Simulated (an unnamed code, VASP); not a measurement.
**TiPt (Ti-Pt-Pt-Ti stack, (100) layers): VASP beside the unnamed code**

Wanted: the spread between two codes on one cell, functional and k mesh. The cell is taken from a series of runs on this material, whose earlier steps may have relaxed, scaled, displaced or heated it; both programs get it as it stands.

Main program and level: unnamed code; plane waves, with VASP 6.6.1 beside it; PBEsol.

## Step 1: Starting point

The cell holds 4 atoms: 2 Ti and 2 Pt. Its edges and angles: a = 2.723 Å, b = 2.723 Å, c = 35.560 Å, α = 90.0°, β = 90.0°, γ = 90.0°. It derives from TiPt. Vacuum lies along c.

Coordinates:

```cif
data_structure
_symmetry_space_group_name_H-M 'P 1'
_symmetry_Int_Tables_number 1
_cell_length_a 2.7228
_cell_length_b 2.7228
_cell_length_c 35.5600
_cell_angle_alpha 90.000
_cell_angle_beta 90.000
_cell_angle_gamma 90.000
_cell_volume 263.62
loop_
_atom_site_label
_atom_site_type_symbol
_atom_site_fract_x
_atom_site_fract_y
_atom_site_fract_z
_atom_site_occupancy
Ti1 Ti 0.00000 0.00000 0.15473 1
Ti2 Ti 0.50000 0.50000 0.31996 1
Pt3 Pt 0.50000 0.50000 0.20712 1
Pt4 Pt 0.00000 0.00000 0.26757 1
```

## Step 2: VASP: zone-centre phonons, PBEsol

Second derivatives magnify differences that forces hide, and they need a tight electronic threshold.

Lines of VASP's logs that name or quote its potential files are left out.

INCAR reads:

```
SYSTEM = TiPt
PREC = Accurate
ENCUT = 500
EDIFF = 1E-08
NELM = 120
ISMEAR = 1
SIGMA = 0.2
LREAL = .FALSE.
ALGO = Normal
GGA = PS
NBANDS = 28
LASPH = .TRUE.
LORBIT = 11
LWAVE = .FALSE.
LCHARG = .FALSE.
ISIF = 2
LDIPOL = .TRUE.
IDIPOL = 3
DIPOL = 0.5 0.5 0.237
LVHAR = .TRUE.
IBRION = 8
GGA_COMPAT = .FALSE.
NELMDL = -8
KPAR = 2
```

POSCAR reads:

```
TiPt
1.0
    2.7227743583      0.0000000000      0.0000000000
    0.0000000000      2.7227743583      0.0000000000
    0.0000000000      0.0000000000     35.5600002624
Ti Pt
2 2
Direct
    0.0000000000      0.0000000000      0.1547313217
    0.5000000000      0.5000000000      0.3199593385
    0.5000000000      0.5000000000      0.2071222835
    0.0000000000      0.0000000000      0.2675683767
```

KPOINTS reads:

```
Automatic mesh
0
Gamma
6 6 1
0 0 0
```

Potentials, in the order of the species: Ti_sv and Pt (PBE family, release 64).

Run with:

```sh
mpirun -np 2 vasp_std
```

Numbers of over 12 decimals in the logs are rounded to 6 here.

The program printed:

```text
[banner, memory and clock lines left out]
running    2 mpi-ranks, on    1 nodes
 distrk:  each k-point on    1 cores,    2 groups
 distr:  one band on    1 cores,    1 groups

 POSCAR found type information on POSCAR TiPt
 POSCAR found :  2 types and       4 ions
|                                                                             |
|               ----> ADVICE to this user running VASP <----                  |
|                                                                             |
|     You enforced a specific xc type in the INCAR file but a different       |
|     [... a line on the potential file left out ...]
|     I HOPE YOU KNOW WHAT YOU ARE DOING!                                     |
|                                                                             |

 LDA part: xc-table for (Slater+PW92), standard interpolation
 POSCAR, INCAR and KPOINTS ok, starting setup
 FFT: planning ... GRIDC
 FFT: planning ... GRID_SOFT
 FFT: planning ... GRID
 WAVECAR not read
 entering main loop
       N       E                     dE             d eps       ncg     rms          rms(c)
DAV:   1     0.406878582555E+03    0.40688E+03   -0.20846E+04   680   0.133E+03
DAV:   2     0.156647156865E+02   -0.39121E+03   -0.37969E+03   652   0.370E+02
DAV:   3    -0.286808010548E+02   -0.44346E+02   -0.42708E+02   964   0.112E+02
DAV:   4    -0.338180237217E+02   -0.51372E+01   -0.50968E+01   860   0.319E+01
DAV:   5    -0.342413705881E+02   -0.42335E+00   -0.42317E+00   792   0.747E+00
DAV:   6    -0.342500036271E+02   -0.86330E-02   -0.86324E-02   832   0.140E+00
DAV:   7    -0.342502464614E+02   -0.24283E-03   -0.24282E-03   804   0.198E-01
DAV:   8    -0.342502519168E+02   -0.54554E-05   -0.54554E-05   840   0.319E-02    0.202E+01
DAV:   9    -0.309313586393E+02    0.33189E+01   -0.99104E+00   692   0.267E+01    0.753E+00
DAV:  10    -0.307673212154E+02    0.16404E+00   -0.31070E+00   748   0.106E+01    0.496E+00
DAV:  11    -0.306304378000E+02    0.13688E+00   -0.17269E+00   764   0.826E+00    0.219E+00
DAV:  12    -0.306000192699E+02    0.30419E-01   -0.61260E-01   844   0.602E+00    0.101E+00
DAV:  13    -0.305800073327E+02    0.20012E-01   -0.98178E-02   788   0.203E+00    0.173E-01
DAV:  14    -0.305809476061E+02   -0.94027E-03   -0.82365E-03   816   0.592E-01    0.180E-01
[...]
DAV:  25    -0.305820684058E+02   -0.53019E-05   -0.15838E-07   420   0.100E-03    0.194E-04
DAV:  26    -0.305820706823E+02   -0.22765E-05   -0.68572E-08   400   0.561E-04    0.138E-04
DAV:  27    -0.305820722097E+02   -0.15274E-05   -0.44099E-08   384   0.492E-04    0.812E-05
DAV:  28    -0.305820727937E+02   -0.58400E-06   -0.12541E-08   372   0.279E-04    0.572E-05
DAV:  29    -0.305820731167E+02   -0.32294E-06   -0.69185E-09   348   0.238E-04    0.241E-05
DAV:  30    -0.305820731531E+02   -0.36407E-07   -0.35832E-10   320   0.119E-04    0.929E-06
DAV:  31    -0.305820731733E+02   -0.20254E-07   -0.11703E-10   308   0.748E-05    0.623E-06
DAV:  32    -0.305820731805E+02   -0.72087E-08    0.59189E-11   308   0.458E-05
   1 F= -.30582073E+02 E0= -.30586527E+02  d E =0.133616E-01
 Linear response reoptimize wavefunctions to high precision
DAV:   1    -0.305820731853E+02   -0.47175E-08    0.12296E-10   312   0.350E-05
DAV:   2    -0.305820731854E+02   -0.12369E-09    0.20541E-10   304   0.207E-05
DAV:   3    -0.305820731854E+02   -0.14552E-10    0.17795E-10   304   0.137E-05
 Linear response DOF=           4
 Linear response progress:
  Degree of freedom:   1/  4
       N       E                     dE             d eps       ncg     rms          rms(c)
RMM:   1    -0.502105740555E+00   -0.50211E+00    0.40059E+01   919   0.112E+02
RMM:   2    -0.478425957103E+00    0.23680E-01   -0.25952E-01  1496   0.304E+00    0.248E-01
RMM:   3    -0.477421088236E+00    0.10049E-02   -0.25023E-02  1681   0.706E-01    0.114E-01
RMM:   4    -0.483856834066E+00   -0.64357E-02   -0.92496E-03  1949   0.389E-01    0.697E-01
[...]
RMM:   7    -0.479004399145E+00   -0.30167E-03   -0.84861E-05  2002   0.370E-02    0.122E-02
RMM:   8    -0.479167319098E+00   -0.16292E-03   -0.20879E-05  1971   0.197E-02    0.660E-03
RMM:   9    -0.479250432757E+00   -0.83114E-04   -0.49534E-06  1967   0.114E-02    0.308E-03
RMM:  10    -0.479287917893E+00   -0.37485E-04   -0.11589E-06  2133   0.628E-03    0.266E-03
RMM:  11    -0.479285827023E+00    0.20909E-05   -0.10319E-06  2222   0.319E-03    0.810E-04
RMM:  12    -0.479287363001E+00   -0.15360E-05    0.12753E-06  2224   0.172E-03    0.397E-04
RMM:  13    -0.479289556622E+00   -0.21936E-05   -0.47975E-07  2225   0.106E-03    0.921E-05
RMM:  14    -0.479290278482E+00   -0.72186E-06   -0.43231E-07  2295   0.687E-04    0.264E-05
RMM:  15    -0.479290482993E+00   -0.20451E-06   -0.41989E-07  2345   0.472E-04    0.298E-05
RMM:  16    -0.479290468628E+00    0.14365E-07   -0.36049E-07  2290   0.353E-04    0.125E-05
RMM:  17    -0.479290564830E+00   -0.96201E-07   -0.16484E-07  2301   0.284E-04    0.791E-06
RMM:  18    -0.479290585812E+00   -0.20983E-07   -0.32029E-07  2339   0.239E-04    0.454E-06
RMM:  19    -0.479290639068E+00   -0.53256E-07   -0.11984E-07  2279   0.209E-04    0.591E-06
RMM:  20    -0.479290690691E+00   -0.51623E-07   -0.27101E-07  2249   0.191E-04    0.278E-06
[...]
Degree of freedom:   2/  4
       N       E                     dE             d eps       ncg     rms          rms(c)
RMM:   1    -0.113745354489E+01   -0.11375E+01    0.21112E+01   615   0.104E+02
RMM:   2    -0.157484489218E+01   -0.43739E+00   -0.58394E-01  1042   0.607E+00    0.702E+00
RMM:   3    -0.241385392790E+03   -0.23981E+03   -0.64534E+01  1492   0.302E+01    0.148E+02
RMM:   4    -0.678503458055E+01    0.23460E+03   -0.50059E+01  1334   0.280E+01    0.405E+00
RMM:   5    -0.982720845059E+00    0.58023E+01   -0.44071E-01  1104   0.514E+00    0.299E+00
RMM:   6    -0.905011361400E+00    0.77709E-01   -0.13061E-01  1141   0.192E+00    0.341E-01
RMM:   7    -0.906457552408E+00   -0.14462E-02   -0.44515E-02  1220   0.682E-01    0.249E-01
RMM:   8    -0.908938348603E+00   -0.24808E-02   -0.17105E-02  1197   0.328E-01    0.195E-01
RMM:   9    -0.910506703515E+00   -0.15684E-02   -0.27112E-03  1138   0.214E-01    0.298E-01
RMM:  10    -0.911030796309E+00   -0.52409E-03   -0.18530E-03  1141   0.152E-01    0.226E-01
RMM:  11    -0.911757704935E+00   -0.72691E-03   -0.10043E-03  1162   0.123E-01    0.768E-02
RMM:  12    -0.911441633930E+00    0.31607E-03   -0.36742E-04  1109   0.811E-02    0.664E-02
RMM:  13    -0.911471877261E+00   -0.30243E-04   -0.27605E-04  1238   0.493E-02    0.195E-02
RMM:  14    -0.911558079644E+00   -0.86202E-04   -0.88130E-05  1222   0.320E-02    0.107E-02
[...]
RMM:  26    -0.911721386606E+00    0.98976E-06   -0.62089E-07  1250   0.440E-04    0.732E-05
RMM:  27    -0.911720908756E+00    0.47785E-06    0.28883E-07  1268   0.356E-04    0.153E-05
RMM:  28    -0.911720817192E+00    0.91564E-07   -0.35290E-08  1353   0.278E-04    0.146E-05
RMM:  29    -0.911720711550E+00    0.10564E-06   -0.26465E-07  1380   0.227E-04    0.161E-05
RMM:  30    -0.911720729901E+00   -0.18351E-07   -0.16347E-08  1347   0.190E-04    0.251E-05
RMM:  31    -0.911720607673E+00    0.12223E-06   -0.96372E-08  1188   0.170E-04    0.222E-05
RMM:  32    -0.911720563786E+00    0.43887E-07   -0.22928E-07  1264   0.150E-04    0.238E-05
RMM:  33    -0.911720539101E+00    0.24685E-07    0.42634E-08  1330   0.133E-04    0.232E-05
 first order change of Fermi-energy  -0.46952E-01
 force on displaced ion       1 direction 3 :   0.000  -0.000 -20.419
 Linear response progress:
  Degree of freedom:   3/  4
       N       E                     dE             d eps       ncg     rms          rms(c)
RMM:   1    -0.234005752438E+00   -0.23401E+00   -0.22806E-01  1693   0.233E+00
RMM:   2    -0.232250606696E+00    0.17551E-02   -0.17955E-02  1772   0.563E-01    0.141E-01
RMM:   3    -0.231791582028E+00    0.45902E-03   -0.10663E-03  1782   0.156E-01    0.935E-02
RMM:   4    -0.240355438915E+00   -0.85639E-02   -0.12416E-03  1975   0.211E-01    0.854E-01
RMM:   5    -0.231853564644E+00    0.85019E-02   -0.21532E-03  1908   0.194E-01    0.334E-02
RMM:   6    -0.231631293682E+00    0.22227E-03   -0.12110E-04  1835   0.501E-02    0.131E-02
RMM:   7    -0.231611899339E+00    0.19394E-04   -0.29387E-05  2001   0.224E-02    0.106E-02
RMM:   8    -0.231598541696E+00    0.13358E-04   -0.75430E-06  1878   0.136E-02    0.867E-03
RMM:   9    -0.231590714984E+00    0.78267E-05   -0.54259E-06  1822   0.861E-03    0.753E-03
RMM:  10    -0.231584779261E+00    0.59357E-05   -0.12303E-06  2188   0.402E-03    0.114E-03
RMM:  11    -0.231580752073E+00    0.40272E-05   -0.18898E-07  2098   0.178E-03    0.698E-04
RMM:  12    -0.231579946089E+00    0.80598E-06    0.81320E-07  2236   0.959E-04    0.886E-04
RMM:  13    -0.231579780755E+00    0.16533E-06    0.65187E-07  2182   0.549E-04    0.136E-04
RMM:  14    -0.231579931052E+00   -0.15030E-06    0.58959E-07  2185   0.350E-04    0.268E-05
RMM:  15    -0.231580010716E+00   -0.79664E-07   -0.15937E-08  2315   0.216E-04    0.165E-05
RMM:  16    -0.231580064710E+00   -0.53994E-07   -0.39526E-08  2282   0.143E-04    0.975E-06
RMM:  17    -0.231580089086E+00   -0.24375E-07    0.18126E-07  2300   0.107E-04    0.448E-06
RMM:  18    -0.231580093305E+00   -0.42197E-08   -0.12527E-08  2243   0.869E-05    0.658E-06
 first order change of Fermi-energy  -0.65309E-03
 force on displaced ion       3 direction 1 :  -3.274   0.000  -0.003
 Linear response progress:
  Degree of freedom:   4/  4
       N       E                     dE             d eps       ncg     rms          rms(c)
RMM:   1    -0.888563078143E+00   -0.88856E+00   -0.26568E+00  1377   0.937E+00
RMM:   2    -0.862762812981E+00    0.25800E-01   -0.13737E+00  1033   0.437E+00    0.565E+00
RMM:   3    -0.162765365154E+03   -0.16190E+03   -0.29622E+01  1516   0.248E+01    0.120E+02
RMM:   4    -0.458467708595E+01    0.15818E+03   -0.36157E+01  1402   0.230E+01    0.399E+00
RMM:   5    -0.376019212634E+00    0.42087E+01   -0.45200E-01   993   0.378E+00    0.256E+00
RMM:   6    -0.308821702783E+00    0.67198E-01   -0.46640E-02   922   0.125E+00    0.270E-01
RMM:   7    -0.307431995911E+00    0.13897E-02   -0.83400E-03  1104   0.343E-01    0.216E-01
RMM:   8    -0.307420657024E+00    0.11339E-04   -0.10168E-03  1090   0.172E-01    0.171E-01
RMM:   9    -0.307640228201E+00   -0.21957E-03   -0.76759E-04  1038   0.148E-01    0.198E-01
RMM:  10    -0.307702367298E+00   -0.62139E-04   -0.24421E-04  1065   0.102E-01    0.150E-01
RMM:  11    -0.307545747965E+00    0.15662E-03   -0.79342E-05  1237   0.494E-02    0.511E-02
RMM:  12    -0.307504184438E+00    0.41564E-04   -0.23200E-05  1151   0.334E-02    0.480E-02
RMM:  13    -0.307528287214E+00   -0.24103E-04   -0.18401E-05  1227   0.205E-02    0.179E-02
RMM:  14    -0.307546736001E+00   -0.18449E-04    0.36172E-06  1283   0.104E-02    0.128E-02
[...]
RMM:  22    -0.307601217837E+00    0.74796E-06   -0.92320E-08  1373   0.308E-04    0.376E-04
RMM:  23    -0.307600593493E+00    0.62434E-06   -0.64535E-08  1257   0.205E-04    0.163E-04
RMM:  24    -0.307600123702E+00    0.46979E-06    0.33198E-08  1283   0.145E-04    0.109E-04
RMM:  25    -0.307599549210E+00    0.57449E-06   -0.97419E-08  1247   0.127E-04    0.274E-05
RMM:  26    -0.307599452511E+00    0.96700E-07    0.53326E-09  1361   0.777E-05    0.111E-05
RMM:  27    -0.307599402280E+00    0.50231E-07   -0.18889E-08  1284   0.603E-05    0.929E-06
RMM:  28    -0.307599385370E+00    0.16910E-07   -0.20567E-08  1329   0.514E-05    0.244E-06
RMM:  29    -0.307599381629E+00    0.37409E-08   -0.28122E-09  1352   0.455E-05    0.385E-06
 first order change of Fermi-energy   0.90622E+00
 force on displaced ion       3 direction 3 :   0.000  -0.000  -2.492
 Linear response finished
```

Hardware: 2 MPI ranks of Intel Xeon Platinum 8375C at 2.90GHz (Ice Lake), shared host.

## Correction: the dipole correction in a response run

The input of VASP's phonon run in step 2 combines linear response (IBRION = 8) with the dipole correction (LDIPOL). VASP doesn't warn of that, but in this version the combination can spoil the modes that move atoms along the normal. The modes show it: a free slab can be moved in any direction at no cost, so three of them must be zero, yet only two lie within 10 cm⁻¹ of zero.

The rerun leaves the dipole correction out. Changes to INCAR:

```diff
-LDIPOL = .TRUE.
-IDIPOL = 3
-DIPOL = 0.5 0.5 0.237
-LVHAR = .TRUE.
-KPAR = 2
+KPAR = 4
```

KPAR shares the k points among the ranks. The runs side by side:

| run | LDIPOL |
| --- | --- |
| first run | on |
| rerun | off |
| finite displacements | on |

The modes in cm⁻¹, with imaginary ones negative and each column sorted, so that a row need not be the same vibration throughout:

| no. | first run | rerun | finite displacements |
| --- | --- | --- | --- |
| 1 | -137.3 | -0.5 | -0.3 |
| 2 | -0.5 | -0.5 | -0.3 |
| 3 | -0.5 | -0.1 | -0.1 |
| 4 | 50.9 | 50.9 | 51.4 |
| 5 | 50.9 | 50.9 | 51.4 |
| 6 | 125.9 | 119.6 | 119.5 |
| 7 | 139.2 | 139.2 | 138.8 |
| 8 | 139.2 | 139.2 | 138.8 |
| 9 | 140.3 | 140.3 | 139.9 |
| 10 | 140.3 | 140.3 | 139.9 |
| 11 | 233.5 | 225.7 | 225.5 |
| 12 | 432.9 | 253.9 | 253.6 |

Finite displacements (IBRION = 6) are an independent check, and do work with the dipole correction. Row by row, the rerun and that check differ by at most 0.5 cm⁻¹. The first run was on 2 MPI ranks of Intel Xeon Platinum 8375C at 2.90GHz (Ice Lake), shared host. The new runs used another build of VASP 6.6.1, on 4 MPI ranks of AMD EPYC (Zen 3) in a virtual machine, shared host.

Row by row, the first run and the rerun differ most at no. 1 (-137.3 against -0.5 cm⁻¹), no. 11 (233.5 against 225.7 cm⁻¹) and no. 12 (432.9 against 253.9 cm⁻¹). These values supersede the first ones. Other numbers and conclusions above still rest on the first settings, and may be off too.

(Continued in part 2 of 3.)

[Lines on the potential files, build, host, timing and source positions are cut from VASP's logs without a mark.]

[Logs are printed without paths, hosts, clocks, repeated set-up lines and the standing remarks that a program may print on its own settings, such as how far it seeks lower states.]

[Hosts, paths, dates, database ids (printed as entryN), source tags and the programs' standing remarks are cut or masked in the printed files.]

[VASP runs that did not converge can be left out without a line of their own.]
